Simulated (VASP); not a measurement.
# Os in VASP: relaxation of the atoms with LDA

Aim: the relaxation of the atoms of Os with LDA.

Program: VASP 6.6.1. These are calculated values, not measurements. Logs are shortened: lines on timing, memory, paths and dates and some standing lists are left out, and cuts for length are marked.

## (1) The cell of the first run

The cell holds a slab with vacuum, 5 atoms: a = 2.716 Å, b = 2.716 Å, c = 24.582 Å, α = 90.00°, β = 90.00°, γ = 120.00°.

## (2) Relaxation of the atoms, LDA

The input, INCAR:

```
ALGO = Normal
DIPOL = 0.5 0.5 0.500
EDIFF = 1E-7
EDIFFG = -0.01
ENCUT = 520
IBRION = 2
IDIPOL = 3
ISIF = 2
ISMEAR = -1
LASPH = True
LCHARG = False
LDIPOL = True
LREAL = False
LWAVE = False
NELM = 100
NSW = 32
PREC = Accurate
SIGMA = 0.1
```

The input, KPOINTS:

```
k-points
0
Gamma
  15 15 1
```

The input, POSCAR:

```
Os
1.0
    2.7156192245      0.0000000000      0.0000000000
   -1.3578096122      2.3517952354      0.0000000000
    0.0000000000      0.0000000000     24.5824000000
Os
5
Direct
    0.0000000000      0.0000000000      0.3280289655
    0.3333333333      0.6666666667      0.4119187140
    0.0000000000      0.0000000000      0.5000000025
    0.3333333333      0.6666666667      0.5880812825
    0.0000000000      0.0000000000      0.6719710352
```

Potentials or basis: VASP PAW LDA potentials, release 64 (Os).

Launch:

```sh
$ cat potpaw_LDA.64/Os/POTCAR > POTCAR
$ mpirun -np 1 vasp_std > vasp.out
```

OUTCAR:

```text
EDIFF = 1E-7
   EDIFFG = -0.01
   ENCUT = 520
   IBRION = 2
   ISIF = 2
   ISMEAR = -1
   LASPH = True
   LREAL = False
   NELM = 100
   NSW = 32
   PREC = Accurate

 ion  position               nearest neighbor table
   1  0.000  0.000  0.328-   2 2.59   2 2.59   2 2.59
   2  0.333  0.667  0.412-   1 2.59   1 2.59   1 2.59   3 2.67   3 2.67   3 2.67
   3  0.000  0.000  0.500-   4 2.67   4 2.67   4 2.67   2 2.67   2 2.67   2 2.67
   4  0.333  0.667  0.588-   5 2.59   5 2.59   5 2.59   3 2.67   3 2.67   3 2.67
   5  0.000  0.000  0.672-   4 2.59   4 2.59   4 2.59

  LATTYP: Found a hexagonal cell.
 ALAT       =     2.7156192245
 C/A-ratio  =     9.0522263866

  Lattice vectors:

 A1 = (   2.7156192245,   0.0000000000,   0.0000000000)
 A2 = (  -1.3578096122,   2.3517952354,   0.0000000000)
 A3 = (   0.0000000000,   0.0000000000,  24.5824000000)

Analysis of symmetry for initial positions (statically):
=====================================================================
 Subroutine PRICEL returns:
 Original cell was already a primitive cell.

 Routine SETGRP: Setting up the symmetry group for a
 hexagonal supercell.

 Subroutine GETGRP returns: Found 12 space group operations
 (whereof 12 operations were pure point group operations)
 out of a pool of 24 trial point group operations.

The static configuration has the point symmetry D_3h.

Analysis of symmetry for dynamics (positions and initial velocities):
=====================================================================
 Subroutine PRICEL returns:
 Original cell was already a primitive cell.

 Routine SETGRP: Setting up the symmetry group for a
 hexagonal supercell.

 Subroutine GETGRP returns: Found 12 space group operations
 (whereof 12 operations were pure point group operations)
 out of a pool of 24 trial point group operations.

The dynamic configuration has the point symmetry D_3h.

 Subroutine INISYM returns: Found 12 space group operations
 (whereof 12 operations are pure point group operations),
 and found     1 'primitive' translations

----------------------------------------------------------------------------------------

                                     Primitive cell

  volume of cell :     156.9975

  direct lattice vectors                    reciprocal lattice vectors
     2.715619225  0.000000000  0.000000000     0.368240139  0.212603543  0.000000000
    -1.357809612  2.351795235  0.000000000     0.000000000  0.425207086  0.000000000
     0.000000000  0.000000000 24.582400000     0.000000000  0.000000000  0.040679511

  length of vectors
     2.715619225  2.715619224 24.582400000     0.425207086  0.425207086  0.040679511

  position of ions in fractional coordinates (direct lattice)
     0.000000000  0.000000000  0.328028966
     0.333333333  0.666666667  0.411918714
     0.000000000  0.000000000  0.500000003
     0.333333333  0.666666667  0.588081282
     0.000000000  0.000000000  0.671971035

  ion indices of the primitive-cell ions
   primitive index   ion index
                 1           1
                 2           2
                 3           3
                 4           4
                 5           5

----------------------------------------------------------------------------------------

 KPOINTS: k-points

Automatic generation of k-mesh.
 Grid dimensions read from file:
 generate k-points for:   15   15    1

 Generating k-lattice:

  Cartesian coordinates                     Fractional coordinates (reciprocal lattice)
     0.024549343  0.014173570  0.000000000     0.066666667  0.000000000  0.000000000
     0.000000000  0.028347139  0.000000000     0.000000000  0.066666667  0.000000000
     0.000000000  0.000000000  0.040679511     0.000000000  0.000000000  1.000000000

  Length of vectors
     0.028347139  0.028347139  0.040679511

  Shift w.r.t. Gamma in fractional coordinates (k-lattice)
     0.000000000  0.000000000  0.000000000

 Subroutine IBZKPT returns following result:
 ===========================================

 Found     27 irreducible k-points:

 Following reciprocal coordinates:
            Coordinates               Weight
  0.000000  0.000000  0.000000      1.000000
  0.066667  0.000000  0.000000      6.000000
  0.133333  0.000000  0.000000      6.000000
  0.200000 -0.000000  0.000000      6.000000
  0.266667  0.000000  0.000000      6.000000
  0.333333 -0.000000  0.000000      6.000000
[... 16 lines left out ...]
  0.333333  0.200000  0.000000     12.000000
  0.400000  0.200000  0.000000      6.000000
 [... further k-points ...]
   k-points           NKPTS =     27   k-points in BZ     NKDIM =     27   number of bands    NBANDS=     24
   number of dos      NEDOS =    301   number of ions     NIONS =      5
   total plane-waves  NPLWV =  76800
   dimension x,y,z NGX =    20 NGY =   20 NGZ =  192
   dimension x,y,z NGXF=    40 NGYF=   40 NGZF=  384
   ions per type =               5
   NGX,Y,Z   is equivalent  to a cutoff of  12.24, 12.24, 12.98 a.u.
   NGXF,Y,Z  is equivalent  to a cutoff of  24.49, 24.49, 25.97 a.u.
 SYSTEM =  unknown system
   PREC   = accura    normal or accurate (medium, high low for compatibility)
   ISTART =      0    job   : 0-new  1-cont  2-samecut
   ICHARG =      2    charge: 1-file 2-atom 10-const
   ISPIN  =      1    spin polarized calculation?
   LNONCOLLINEAR =      F non collinear calculations
   LSORBIT =      F    spin-orbit coupling
   LASPH  =      T    aspherical Exc in radial PAW
   ENCUT  =  520.0 eV  38.22 Ry    6.18 a.u.   5.05  5.05 45.71*2*pi/ulx,y,z
   NELM   =    100;   NELMIN=  2; NELMDL= -5     # of ELM steps
   EDIFF  = 0.1E-06   stopping-criterion for ELM
   LREAL  =      F    real-space projection
   EDIFFG = -.1E-01   stopping-criterion for IOM
   NSW    =     32    number of steps for IOM
   IBRION =      2    ionic relax: 0-MD 1-quasi-New 2-CG
   NFREE  =      1    steps in history (QN), initial steepest desc. (CG)
   ISIF   =      2    stress and relaxation
   ISYM   =      2    0-nonsym 1-usesym 2-fastsym
   POTIM  = 0.5000    time-step for ionic-motion
   TEBEG  =    0.0;   TEEND  =   0.0 temperature during run
   PSTRESS=    0.0 pullay stress
   NELECT =      40.0000    total number of electrons
   NUPDOWN=      -1.0000    fix difference up-down
   EMIN   =  10.00;   EMAX   =-10.00  energy-range for DOS
   EFERMI =   0.00;   METHOD = LEGACY
   ISMEAR =    -1;   SIGMA  =   0.10  broadening in eV -4-tet -1-fermi 0-gaus
   EFERMI_NEDOS =   21; number of points for ismear=-14 and -15
   IALGO  =     38    algorithm
   IMIX   =      4    mixing-type and parameters
     AMIX     =   0.40;   BMIX     =  1.00
     AMIX_MAG =   1.60;   BMIX_MAG =  1.00
  volume/ion in A,a.u.               =      31.40       211.89
  Fermi-wavevector in a.u.,A,eV,Ry     =   1.037840  1.961234 14.655010  1.077113
  Thomas-Fermi vector in A             =   2.172297
   LORBIT       =      0    0 simple, 1 ext, 2 COOP (PROOUT), +10 PAW based schemes
   GGA     = CA    functional components
   LHFCALC =     F    Hartree Fock is set to
   AEXX    =    0.0000 exact exchange contribution
   IVDW    =     0    specifies the selected vdW correction
   LEPSILON=     F    determine dielectric tensor
   LRPA    =     F    only Hartree local field effects (RPA)
 conjugate gradient relaxation of ions
 non-spin polarized calculation
  energy-cutoff  :      520.00
  volume of cell :      157.00
 maximum number of plane-waves:      4267
   NGX = 11   NGY = 11   NGZ = 91

--------------------------------------- Ionic step        1  -------------------------------------------

 number of electron      39.9999999 magnetization

 Free energy of the ion-electron system (eV)
  ---------------------------------------------------
  ext. energy  EPLUGINS =         0.00000000
  ---------------------------------------------------
  free energy    TOTEN  =       -60.52532558 eV

  energy without entropy =      -60.38840079  energy(sigma->0) =      -60.45686319

------------------------ aborting loop because EDIFF is reached ----------------------------------------

  FORCE on cell =-STRESS in cart. coord.  units (eV):
  Direction    XX          YY          ZZ          XY          YZ          ZX
  --------------------------------------------------------------------------------------
  -------------------------------------------------------------------------------------
  Total       -4.2198636     -4.2198636      0.2820499     -0.0000000     -0.0000000      0.0000000
  in kB      -43.0641955    -43.0641955      2.8783517     -0.0000000     -0.0000000      0.0000000
  external PRESSURE =     -27.7500131 kB  Pullay stress =       0.0000000 kB
[... 141 lines left out ...]
  energy  without entropy=      -60.3880520266  energy(sigma->0) =      -60.45683978

--------------------------------------- Ionic step        5  -------------------------------------------

 number of electron      40.0000000 magnetization

 dipolmoment           0.000000      0.000000      0.000000 electrons x Angstroem

 Free energy of the ion-electron system (eV)
  ---------------------------------------------------
  ext. energy  EPLUGINS =         0.00000000
  ---------------------------------------------------
  free energy    TOTEN  =       -60.52566334 eV

  energy without entropy =      -60.38813654  energy(sigma->0) =      -60.45689994

 E-fermi :   1.1650     XC(G=0):  -7.1078

 val. band max:        1.1285466469   @ k =   0.3333   0.2667   0.0000
 cond. band min:       1.1768518476   @ k =   0.2667   0.1333   0.0000
 fundamental gap:      0.0483052007
 Fermi energy:         1.1649518149

 k-point     1 :       0.0000    0.0000    0.0000
  band No.  band energies     occupation
      1      -9.5957      2.00000
      2      -8.5259      2.00000
      3      -7.1306      2.00000
      4      -6.6877      2.00000
      5      -6.5682      2.00000
      6      -2.3627      2.00000
[... 637 lines left out ...]
     23       2.7683      0.00000
     24       3.2492      0.00000

 [... further k-points ...]

------------------------ aborting loop because EDIFF is reached ----------------------------------------

 vacuum level on the upper side and lower side of the slab       (xc-potential included)        -0.070        -0.070

  FORCE on cell =-STRESS in cart. coord.  units (eV):
  Direction    XX          YY          ZZ          XY          YZ          ZX
  --------------------------------------------------------------------------------------
  -------------------------------------------------------------------------------------
  Total       -4.3443698     -4.3443698     -0.0488723     -0.0000000      0.0000000      0.0000000
  in kB      -44.3347953    -44.3347953     -0.4987477     -0.0000000      0.0000000      0.0000000
  external PRESSURE =     -29.7227794 kB  Pullay stress =       0.0000000 kB

 VOLUME and BASIS-vectors are now :
 -----------------------------------------------------------------------------
  energy-cutoff  :      520.00
  volume of cell :      157.00
      direct lattice vectors                 reciprocal lattice vectors
     2.715619225  0.000000000  0.000000000     0.368240139  0.212603543  0.000000000
    -1.357809612  2.351795235  0.000000000     0.000000000  0.425207086  0.000000000
     0.000000000  0.000000000 24.582400000     0.000000000  0.000000000  0.040679511
[... 11 lines left out ...]
  FREE ENERGIE OF THE ION-ELECTRON SYSTEM (eV)
  ---------------------------------------------------
  free  energy   TOTEN  =       -60.5256633423 eV

  energy  without entropy=      -60.3881365360  energy(sigma->0) =      -60.45689994

 reached required accuracy - stopping structural energy minimisation

 vacuum level on the upper side and lower side of the slab         6.660         6.660
```

Wall time 13 min (1 thread of Intel Xeon 8481C, shared host); peak memory 0.26 GiB.

What came out:

| Quantity | Value |
| --- | --- |
| Free energy | -60.5257 eV |
| Energy gained by relaxing | 0.1 meV/atom |
| Ionic steps | 5 |
| Largest force after relaxing | 0.005 eV/Å |

Forces in eV/Å, atoms in the order of the input:
```
Os   0.000  0.000 -0.003
Os   0.000  0.000 -0.005
Os   0.000  0.000  0.000
Os   0.000  0.000  0.005
Os   0.000  0.000  0.003
```

The path:
```csv
step,energy change (eV),largest force (eV/Å),pressure (GPa)
1,0.0000,0.0710,-2.78
2,-0.0002,0.0499,-2.94
3,-0.0003,0.0199,-2.89
4,-0.0003,0.0137,-2.92
5,-0.0003,0.0052,-2.97
```

Final structure:
```
CELL_PARAMETERS angstrom
2.71562 0.00000 0.00000
-1.35781 2.35180 0.00000
0.00000 0.00000 24.58240
ATOMIC_POSITIONS crystal
Os 0.00000 0.00000 0.32784
Os 0.33333 0.66667 0.41192
Os 0.00000 0.00000 0.50000
Os 0.33333 0.66667 0.58808
Os 0.00000 0.00000 0.67216
```

Levels at points of the mesh, in eV from the Fermi level:
```tsv
k point	band 15	band 16	band 17	band 18	band 19	band 20	band 21	band 22	band 23	band 24
(0.00, 0.00, 0.00)	-2.69	-2.69	-2.35	-2.35	-2.32	-1.12	-1.12	-0.36	-0.16	-0.16
```

Caveat: the highest band isn't always empty, so the run may have too few bands; spin-orbit coupling is left out, which moves the levels of the heavy elements.

Follow-up:

There is a warning in the output of the VASP run above:

```
Your highest band is occupied at some k-points! Unless you are
performing a calculation for an insulator or semiconductor, without
unoccupied bands, you have included TOO FEW BANDS!! Please increase
the parameter NBANDS in file INCAR to ensure that the highest band
is unoccupied at all k-points. It is always recommended to include
a few unoccupied bands to accelerate the convergence of
molecular-dynamics runs (even for insulators or semiconductors),
since the presence of unoccupied bands improves wavefunction
prediction and helps to suppress 'band-crossings'.
```

With 24 bands the highest one wasn't always empty. A run without an empty band can't tell whether further states should be occupied, and if they should, its results are off.

So the calculation was run again with this line in the INCAR, all else as before:

```
NBANDS = 34
```

The warning no longer appears.

|  | first run | second run |
| --- | --- | --- |
| energy per atom, σ → 0 (eV) | -12.0914 | -12.0923 |
| pressure (GPa) | -2.97 | -2.94 |

Here the values hardly move, which could only be known by checking.

Both runs used VASP 6.6.1, the later one in a build with local bug fixes. The second took 8.4 min on one core of an Intel Xeon Platinum 8375C, on a shared host.
